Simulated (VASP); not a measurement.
# ReTeOs3 (Pm-3m) in VASP: further runs

Runs on ReTeOs3. Level: PBE. Tasks: single point, relaxation of cell and atoms.

Program: VASP 6.6.1. These are calculated values, not measurements. Logs are shortened: lines on timing, memory, paths and dates and some standing lists are left out, and cuts for length are marked.

### 1 The cell of the first run

The structure is cubic, space group Pm-3m (No. 221). Conventional cell: a = 4.738 Å, b = 4.738 Å, c = 4.738 Å, α = 90.00°, β = 90.00°, γ = 90.00°. Within 3.1 Å of Re (site symmetry m-3m) lie 6 Os at 2.37 Å. Within 4.4 Å of Te (site symmetry m-3m) lie 12 Os at 3.35 Å and 8 Re at 4.10 Å. Os (site symmetry 4/mmm) has 2 Re at 2.37 Å within 3.1 Å.

### 2 Single point, PBE

Input file INCAR:

```
PREC = Accurate
ENCUT = 520
EDIFF = 1E-6
ISMEAR = 0
SIGMA = 0.1
LREAL = F
LASPH = T
NELM = 100
ALGO = Normal
ISIF = 2
LWAVE = F
LCHARG = F
GGA = PE
NBANDS = 26
```

Input file KPOINTS:

```
Automatic mesh
0
Gamma
  8 8 8
```

Input file POSCAR:

```
ReTeOs3
1.0
    4.7381308477      0.0000000000      0.0000000000
    0.0000000000      4.7381308477      0.0000000000
    0.0000000000      0.0000000000      4.7381308477
Re Te Os
1 1 3
Direct
    0.5000000000      0.5000000000      0.5000000000
    0.0000000000      0.0000000000      0.0000000000
    0.5000000000      0.5000000000      0.0000000000
    0.0000000000      0.5000000000      0.5000000000
    0.5000000000      0.0000000000      0.5000000000
```

Potentials or basis: VASP PAW PBE potentials, release 64 (Re, Te, Os).

Launch:

```bash
$ cat potpaw_PBE.64/Re/POTCAR potpaw_PBE.64/Te/POTCAR potpaw_PBE.64/Os/POTCAR > POTCAR
$ mpirun -np 1 vasp_std > vasp.out
```

OUTCAR:

```text
PREC = Accurate
   ENCUT = 520
   EDIFF = 1E-6
   ISMEAR = 0
   LREAL = F
   LASPH = T
   NELM = 100
   ISIF = 2
   GGA = PE

 ion  position               nearest neighbor table
   1  0.500  0.500  0.500-   3 2.37   4 2.37   5 2.37   3 2.37   5 2.37   4 2.37
   2  0.000  0.000  0.000-   3 3.35   4 3.35   5 3.35   4 3.35   5 3.35   3 3.35   4 3.35   4 3.35
                             3 3.35   5 3.35   5 3.35   3 3.35
   3  0.500  0.500  0.000-   1 2.37   1 2.37   4 3.35   5 3.35   2 3.35   4 3.35   5 3.35   2 3.35
                             5 3.35   5 3.35   2 3.35   4 3.35   4 3.35   2 3.35
   4  0.000  0.500  0.500-   1 2.37   1 2.37   3 3.35   5 3.35   2 3.35   3 3.35   2 3.35   5 3.35
                             2 3.35   2 3.35   3 3.35   5 3.35   3 3.35   5 3.35
   5  0.500  0.000  0.500-   1 2.37   1 2.37   3 3.35   4 3.35   2 3.35   3 3.35   2 3.35   3 3.35
                             4 3.35   3 3.35   2 3.35   4 3.35   2 3.35   4 3.35

  LATTYP: Found a simple cubic cell.
 ALAT       =     4.7381308477

  Lattice vectors:

 A1 = (   4.7381308477,   0.0000000000,   0.0000000000)
 A2 = (   0.0000000000,   4.7381308477,   0.0000000000)
 A3 = (   0.0000000000,   0.0000000000,   4.7381308477)

Analysis of symmetry for initial positions (statically):
=====================================================================
 Subroutine PRICEL returns:
 Original cell was already a primitive cell.

 Routine SETGRP: Setting up the symmetry group for a
 simple cubic supercell.

 Subroutine GETGRP returns: Found 48 space group operations
[... 9 lines left out ...]

 Routine SETGRP: Setting up the symmetry group for a
 simple cubic supercell.

 Subroutine GETGRP returns: Found 48 space group operations
[... 11 lines left out ...]
                                     Primitive cell

  volume of cell :     106.3705

  direct lattice vectors                    reciprocal lattice vectors
     4.738130848  0.000000000  0.000000000     0.211053690  0.000000000  0.000000000
     0.000000000  4.738130848  0.000000000     0.000000000  0.211053690  0.000000000
     0.000000000  0.000000000  4.738130848     0.000000000  0.000000000  0.211053690

  length of vectors
     4.738130848  4.738130848  4.738130848     0.211053690  0.211053690  0.211053690

  position of ions in fractional coordinates (direct lattice)
     0.500000000  0.500000000  0.500000000
     0.000000000  0.000000000  0.000000000
     0.500000000  0.500000000  0.000000000
     0.000000000  0.500000000  0.500000000
     0.500000000  0.000000000  0.500000000

  ion indices of the primitive-cell ions
   primitive index   ion index
                 1           1
                 2           2
                 3           3
                 4           4
                 5           5

----------------------------------------------------------------------------------------

 KPOINTS: Automatic mesh

Automatic generation of k-mesh.
 Grid dimensions read from file:
 generate k-points for:    8    8    8

 Generating k-lattice:

  Cartesian coordinates                     Fractional coordinates (reciprocal lattice)
     0.026381711  0.000000000  0.000000000     0.125000000  0.000000000  0.000000000
     0.000000000  0.026381711  0.000000000     0.000000000  0.125000000  0.000000000
     0.000000000  0.000000000  0.026381711     0.000000000  0.000000000  0.125000000

  Length of vectors
     0.026381711  0.026381711  0.026381711

  Shift w.r.t. Gamma in fractional coordinates (k-lattice)
     0.000000000  0.000000000  0.000000000

 Subroutine IBZKPT returns following result:
 ===========================================

 Found     35 irreducible k-points:

 Following reciprocal coordinates:
            Coordinates               Weight
  0.000000  0.000000  0.000000      1.000000
  0.125000  0.000000  0.000000      6.000000
  0.250000  0.000000  0.000000      6.000000
  0.375000  0.000000  0.000000      6.000000
  0.500000  0.000000  0.000000      3.000000
  0.125000  0.125000  0.000000     12.000000
[... 16 lines left out ...]
  0.375000  0.375000  0.125000     24.000000
  0.500000  0.375000  0.125000     24.000000
 [... further k-points ...]
   k-points           NKPTS =     35   k-points in BZ     NKDIM =     35   number of bands    NBANDS=     26
   number of dos      NEDOS =    301   number of ions     NIONS =      5
   total plane-waves  NPLWV =  46656
   dimension x,y,z NGX =    36 NGY =   36 NGZ =   36
   dimension x,y,z NGXF=    72 NGYF=   72 NGZF=   72
   ions per type =               1   1   3
   NGX,Y,Z   is equivalent  to a cutoff of  12.63, 12.63, 12.63 a.u.
   NGXF,Y,Z  is equivalent  to a cutoff of  25.26, 25.26, 25.26 a.u.
 SYSTEM =  unknown system
   PREC   = accura    normal or accurate (medium, high low for compatibility)
   ISTART =      0    job   : 0-new  1-cont  2-samecut
   ICHARG =      2    charge: 1-file 2-atom 10-const
   ISPIN  =      1    spin polarized calculation?
[... 28 lines left out ...]
  Thomas-Fermi vector in A             =   2.287993
   LORBIT       =      0    0 simple, 1 ext, 2 COOP (PROOUT), +10 PAW based schemes
   GGA     = PE    functional components
   LHFCALC =     F    Hartree Fock is set to
   AEXX    =    0.0000 exact exchange contribution
   IVDW    =     0    specifies the selected vdW correction
   LEPSILON=     F    determine dielectric tensor
   LRPA    =     F    only Hartree local field effects (RPA)
 non-spin polarized calculation
 Gauss-broadening in eV      SIGMA  =   0.10
  energy-cutoff  :      520.00
  volume of cell :      106.37
 maximum number of plane-waves:      2897
 NGX is ok and might be reduce to    36
   NGX = 17   NGY = 17   NGZ = 17

 number of electron      37.0000004 magnetization

 Free energy of the ion-electron system (eV)
  ---------------------------------------------------
  ext. energy  EPLUGINS =         0.00000000
  ---------------------------------------------------
  free energy    TOTEN  =       -38.72812141 eV

  energy without entropy =      -38.67165651  energy(sigma->0) =      -38.69988896

 E-fermi :   6.0127     XC(G=0): -11.4369

 val. band max:        6.0107738471   @ k =   0.3750   0.3750   0.3750
 cond. band min:       6.0191393699   @ k =   0.5000   0.5000   0.2500
 fundamental gap:      0.0083655228
 Fermi energy:         6.0126968348

 k-point     1 :       0.0000    0.0000    0.0000
  band No.  band energies     occupation
      1      -5.9354      2.00000
      2      -1.2710      2.00000
      3      -0.2040      2.00000
      4      -0.2040      2.00000
      5       0.2336      2.00000
      6       0.2336      2.00000
[... 18 lines left out ...]
     25       9.4580      0.00000
     26       9.6634      0.00000

 k-point     2 :       0.1250    0.0000    0.0000
  band No.  band energies     occupation
      1      -5.8845      2.00000
      2      -1.2359      2.00000
      3      -0.1950      2.00000
      4       0.0041      2.00000
      5       0.2469      2.00000
      6       0.3243      2.00000
[... 18 lines left out ...]
     25       9.3652      0.00000
     26       9.5104      0.00000

 k-point     3 :       0.2500    0.0000    0.0000
  band No.  band energies     occupation
      1      -5.7544      2.00000
      2      -1.2832      2.00000
      3      -0.1737      2.00000
      4       0.2799      2.00000
      5       0.5606      2.00000
      6       0.5606      2.00000
[... 18 lines left out ...]
     25       8.5134      0.00000
     26       9.4338      0.00000

 k-point     4 :       0.3750    0.0000    0.0000
  band No.  band energies     occupation
      1      -5.6115      2.00000
      2      -1.4437      2.00000
      3      -0.1528      2.00000
      4       0.3138      2.00000
      5       0.8239      2.00000
      6       0.8239      2.00000
[... 18 lines left out ...]
     25       8.4615      0.00000
     26       9.4498      0.00000
[... 496 lines left out ...]
      1      -5.4552      2.00000
      2      -0.8103      2.00000
      3       0.5106      2.00000
      4       0.8503      2.00000
      5       0.9756      2.00000
      6       1.1916      2.00000
[... 18 lines left out ...]
     25       8.2973      0.00000
     26       8.3484      0.00000

 k-point    23 :       0.3750    0.3750    0.1250
  band No.  band energies     occupation
      1      -5.4311      2.00000
      2      -0.5486      2.00000
      3       0.7267      2.00000
      4       0.9872      2.00000
      5       1.1282      2.00000
      6       1.2488      2.00000
[... 18 lines left out ...]
     25       8.0125      0.00000
     26       8.8086      0.00000

 k-point    24 :       0.5000    0.3750    0.1250
  band No.  band energies     occupation
      1      -5.4035      2.00000
      2      -0.4567      2.00000
      3       0.7822      2.00000
      4       0.9066      2.00000
      5       1.2478      2.00000
      6       1.3577      2.00000
[... 18 lines left out ...]
     25       7.9624      0.00000
     26       8.5774      0.00000

 [... further k-points ...]
[... 5 lines left out ...]
  --------------------------------------------------------------------------------------
  -------------------------------------------------------------------------------------
  Total       -0.5151729     -0.5151729     -0.5151729     -0.0000000      0.0000000     -0.0000000
  in kB       -7.7596560     -7.7596560     -7.7596560     -0.0000000      0.0000000     -0.0000000
  external PRESSURE =      -7.7596560 kB  Pullay stress =       0.0000000 kB

 VOLUME and BASIS-vectors are now :
 -----------------------------------------------------------------------------
  energy-cutoff  :      520.00
  volume of cell :      106.37
      direct lattice vectors                 reciprocal lattice vectors
     4.738130848  0.000000000  0.000000000     0.211053690  0.000000000  0.000000000
     0.000000000  4.738130848  0.000000000     0.000000000  0.211053690  0.000000000
     0.000000000  0.000000000  4.738130848     0.000000000  0.000000000  0.211053690

 POSITION                                       TOTAL-FORCE (eV/Angst)
 -----------------------------------------------------------------------------------
      2.36907      2.36907      2.36907         0.000000      0.000000      0.000000
      0.00000      0.00000      0.00000         0.000000      0.000000      0.000000
      2.36907      2.36907      0.00000         0.000000      0.000000      0.000000
      0.00000      2.36907      2.36907         0.000000      0.000000      0.000000
      2.36907      0.00000      2.36907         0.000000      0.000000      0.000000
 -----------------------------------------------------------------------------------
    total drift:                                0.000000      0.000000      0.000000

  FREE ENERGIE OF THE ION-ELECTRON SYSTEM (eV)
  ---------------------------------------------------
  free  energy   TOTEN  =       -38.7281214144 eV

  energy  without entropy=      -38.6716565133  energy(sigma->0) =      -38.69988896
```

It took 2.3 min on 1 thread of Intel Xeon Platinum 8259CL at 2.50GHz (Skylake/Cascade Lake), shared host; peak memory 0.27 GiB.

What came out:

| Property | Result |
| --- | --- |
| Free energy | -38.7281 eV |
| Pressure | -0.8 GPa |

Caveat: spin-orbit coupling is left out, which moves the levels of the heavy elements.

### 3 Single point, PBE

This run uses another cell than the first one, of 21.36 Å³/atom, 1.004 times its volume.

Input file INCAR:

```
PREC     = Accurate       # precision mode
ENCUT    = 520            # plane-wave cutoff, eV
EDIFF    = 1E-6           # SCF threshold, eV
ISMEAR   = 0              # smearing method
SIGMA    = 0.1            # smearing width, eV
LREAL    = F              # projectors in reciprocal space
LASPH    = T              # aspherical terms in the spheres
NELM     = 100            # most SCF steps
ALGO     = Normal         # electronic algorithm
ISIF     = 2              # what is computed and relaxed
LWAVE    = F              # write WAVECAR
LCHARG   = T              # write CHGCAR
GGA      = PE             # functional
LELF     = T              # ELF
LVHAR    = T            
NBANDS   = 26             # bands
```

Input file KPOINTS:

```
Automatic mesh
0
Gamma
  4 4 4
```

Edit POSCAR of step 2 so:

```diff
@@ -2,5 +2,5 @@
 1.0
-    4.7381308477      0.0000000000      0.0000000000
-    0.0000000000      4.7381308477      0.0000000000
-    0.0000000000      0.0000000000      4.7381308477
+    4.7448231984      0.0000000000      0.0000000000
+    0.0000000000      4.7448231984      0.0000000000
+    0.0000000000      0.0000000000      4.7448231984
 Re Te Os
```

Potentials or basis: VASP PAW PBE potentials, release 64 (Re, Te, Os).

Launch:

```bash
$ cat potpaw_PBE.64/Re/POTCAR potpaw_PBE.64/Te/POTCAR potpaw_PBE.64/Os/POTCAR > POTCAR
$ mpirun -np 1 vasp_std > vasp.out
```

Run time: 39 s. Hardware: 1 thread of Intel Xeon Platinum 8259CL at 2.50GHz (Skylake/Cascade Lake), shared host; peak memory 0.22 GiB.

It converged, with:

| Property | Result |
| --- | --- |
| Free energy | -38.7449 eV |
| Pressure | -0.7 GPa |

Levels at points of the mesh, in eV from the Fermi level:
```
           k point  band 15  band 16  band 17  band 18  band 19  band 20  band 21  band 22
(0.00, 0.00, 0.00)    -1.01    -1.01     0.23     0.23     0.23     0.54     1.78     1.78
(0.50, 0.00, 0.00)    -1.44    -1.28    -0.71    -0.19     0.23     0.77     0.77     1.53
(0.50, 0.50, 0.00)    -1.48    -1.15    -0.56    -0.39    -0.28     0.09     0.28     0.28
(0.50, 0.50, 0.50)    -1.44    -1.44    -1.32    -1.07    -1.07    -1.07    -0.47    -0.47
```

Caveat: spin-orbit coupling is left out, which moves the levels of the heavy elements.

### 4 Relaxation of cell and atoms, PBE

This run uses another cell than the first one, of 15.97 Å³/atom, 0.751 times its volume.

Input file INCAR:

```
SYSTEM = ReTeOs3
PREC = Accurate
ENCUT = 600
EDIFF = 1E-7
ISMEAR = 0
SIGMA = 0.1
LREAL = .False.
LASPH = .True.
NELM = 100
ALGO = Normal
ISIF = 3
LWAVE = .False.
LCHARG = .False.
GGA = PE
IBRION = 2
NSW = 90
EDIFFG = -0.04
```

Input file KPOINTS:

```
Automatic mesh
0
Gamma
  4 4 4
  0 0 0
```

Edit POSCAR of step 3 so:

```diff
@@ -2,5 +2,5 @@
 1.0
-    4.7448231984      0.0000000000      0.0000000000
-    0.0000000000      4.7448231984      0.0000000000
-    0.0000000000      0.0000000000      4.7448231984
+    4.3062548900      0.0000000000      0.0000000000
+    0.0000000000      4.3062548900      0.0000000000
+    0.0000000000      0.0000000000      4.3062548900
 Re Te Os
```

Launch:

```bash
$ cat potpaw_PBE.64/Re/POTCAR potpaw_PBE.64/Te/POTCAR potpaw_PBE.64/Os/POTCAR > POTCAR
$ mpirun -np 1 vasp_std > vasp.out
```

Run time: 5.1 min. Hardware: 1 thread of Intel Xeon Platinum 8259CL at 2.50GHz (Skylake/Cascade Lake), shared host; peak memory 0.23 GiB.

Results (log left out):

| Item | Value |
| --- | --- |
| Free energy | -38.7370 eV |
| Relaxed volume | 21.23 Å³/atom |
| Relaxed cell | a = 4.735 Å, b = 4.735 Å, c = 4.735 Å, α = 90.00°, β = 90.00°, γ = 90.00° |
| Space group after relaxing (to 0.05 Å) | Pm-3m (No. 221) |
| Energy gained by relaxing | 1103.4 meV/atom |
| Ionic steps | 5 |
| Pressure after relaxing | 0.3 GPa |

Step by step:
| step | energy change (eV) | largest force (eV/Å) | pressure (GPa) | volume (Å³) |
| --- | --- | --- | --- | --- |
| 1 | 0.0000 | 0.0000 | 85.78 | 79.85 |
| 2 | 9.6505 | 0.0000 | -18.74 | 225.05 |
| 3 | -5.1771 | 0.0000 | -10.97 | 115.52 |
| 4 | -5.4762 | 0.0000 | -4.23 | 109.37 |
| 5 | -5.5171 | 0.0000 | 0.30 | 106.15 |

Final structure:
```
Re Te Os
1.0
     4.73488    0.00000    0.00000
     0.00000    4.73488    0.00000
     0.00000    0.00000    4.73488
Re Te Os
1 1 3
Cartesian
  2.3674 2.3674 2.3674
  0.0000 0.0000 0.0000
  2.3674 2.3674 0.0000
  0.0000 2.3674 2.3674
  2.3674 0.0000 2.3674
```

Levels at points of the mesh, in eV from the Fermi level:
```
           k point  band 15  band 16  band 17  band 18  band 19  band 20  band 21  band 22
(0.00, 0.00, 0.00)    -1.02    -1.02     0.23     0.23     0.23     0.55     1.80     1.80
(0.50, 0.00, 0.00)    -1.45    -1.30    -0.72    -0.19     0.23     0.78     0.78     1.54
(0.50, 0.50, 0.00)    -1.49    -1.16    -0.57    -0.39    -0.29     0.10     0.28     0.28
(0.50, 0.50, 0.50)    -1.44    -1.44    -1.32    -1.08    -1.08    -1.08    -0.48    -0.48
```

Caveat: the k points lie up to 0.33 Å⁻¹ apart in the final cell; the volume moved by over 15 % at a fixed basis, so the end points are rough; the bands computed are all filled at some k points, so no gap is given; spin-orbit coupling is left out, which moves the levels of the heavy elements.

### 5 Single point, PBE

This run uses another cell than the first one, of 15.97 Å³/atom, 0.751 times its volume.

Input file INCAR:

```
SYSTEM = ReTeOs3
PREC     = Accurate       ! precision mode
ENCUT    = 520            ! plane-wave cutoff, eV
EDIFF    = 1E-7           ! SCF threshold, eV
ISMEAR   = 0              ! smearing method
SIGMA    = 0.1            ! smearing width, eV
LREAL    = .FALSE.        ! projectors in reciprocal space
LASPH    = .TRUE.         ! aspherical terms in the spheres
NELM     = 100            ! most SCF steps
ALGO     = Normal         ! electronic algorithm
ISIF     = 2              ! what is computed and relaxed
LWAVE    = .FALSE.        ! write WAVECAR
LCHARG   = .FALSE.        ! write CHGCAR
GGA      = PE             ! functional
NBANDS   = 26             ! bands
```

Input file KPOINTS:

```
Automatic mesh
0
G
  4 4 4
  0 0 0
```

POSCAR is that of step 4.

Launch:

```bash
$ cat potpaw_PBE.64/Re/POTCAR potpaw_PBE.64/Te/POTCAR potpaw_PBE.64/Os/POTCAR > POTCAR
$ mpirun -np 1 vasp_std > vasp.out
```

It took 31 s on 1 thread of Intel Xeon Platinum 8259CL at 2.50GHz (Skylake/Cascade Lake), shared host; peak memory 0.18 GiB.

The run converged. Its results:

```
Free energy : -33.2215 eV
Pressure    : 85.7 GPa
```

Levels at points of the mesh, in eV from the Fermi level:
```
           k point  band 15  band 16  band 17  band 18  band 19  band 20  band 21  band 22
(0.00, 0.00, 0.00)    -1.77    -1.77     0.31     0.31     0.31     0.90     2.83     2.83
(0.50, 0.00, 0.00)    -1.82    -1.69    -1.29     0.15     0.31     1.26     1.26     2.40
(0.50, 0.50, 0.00)    -1.81    -1.81    -1.03    -0.71    -0.41     0.53     0.53     0.65
(0.50, 0.50, 0.50)    -1.96    -1.96    -1.85    -1.74    -1.74    -1.44    -0.86    -0.86
```

Caveat: the k points lie up to 0.36 Å⁻¹ apart; spin-orbit coupling is left out, which moves the levels of the heavy elements.

### 6 Overview

```tsv
task	cell	k mesh	cutoff (eV)	gap on the mesh (eV)	pressure (GPa)
single point	a = 4.738 Å, 5 atoms	8 × 8 × 8	520	none	-0.8
single point	a = 4.745 Å, 5 atoms	4 × 4 × 4	520	none	-0.7
relaxation of cell and atoms	relaxed from a = 4.306 Å, 5 atoms	4 × 4 × 4	600	-	0.3
single point	a = 4.306 Å, 5 atoms	4 × 4 × 4	520	none	85.7
```

Alike in all rows: level PBE; potentials or basis VASP PAW PBE potentials, release 64 (Re, Te, Os); no spin polarisation; smearing gaussian 0.1 eV.

Caveats: some runs use coarse meshes; spin-orbit coupling is left out, which moves the levels of the heavy elements; the volume moved by over 15 % at a fixed basis, so the end points are rough (some runs); the bands computed are all filled at some k points, so no gap is given (some runs).

Absolute energies hang on the potentials; compare differences alone.

Checking the settings:

There is a warning in the output of one of the VASP runs behind these results (ReTeOs3, PBE, 4×4×4 mesh):

```
Your highest band is occupied at some k-points! Unless you are
performing a calculation for an insulator or semiconductor, without
unoccupied bands, you have included TOO FEW BANDS!! Please increase
the parameter NBANDS in file INCAR to ensure that the highest band
is unoccupied at all k-points. It is always recommended to include
a few unoccupied bands to accelerate the convergence of
molecular-dynamics runs (even for insulators or semiconductors),
since the presence of unoccupied bands improves wavefunction
prediction and helps to suppress 'band-crossings'.
```

With 22 bands the highest one wasn't always empty. A run without an empty band can't tell whether further states should be occupied, and if they should, its results are off.

The run was repeated with this line in the INCAR, all else as before:

```
NBANDS = 31
```

The warning no longer appears.

|  | first run | second run |
| --- | --- | --- |
| energy per atom, σ → 0 (eV) | -7.7420 | -7.7420 |
| relaxed volume per atom (Å³) | 21.23 | 21.23 |
| relaxed length of the first cell vector (Å) | 4.735 | 4.735 |

Here the values hardly move, which could only be known by checking.

Both runs used VASP 6.6.1, the later one in a build with local bug fixes. The second took 123 s on one core of an Intel Xeon 6975P-C, on a shared host.
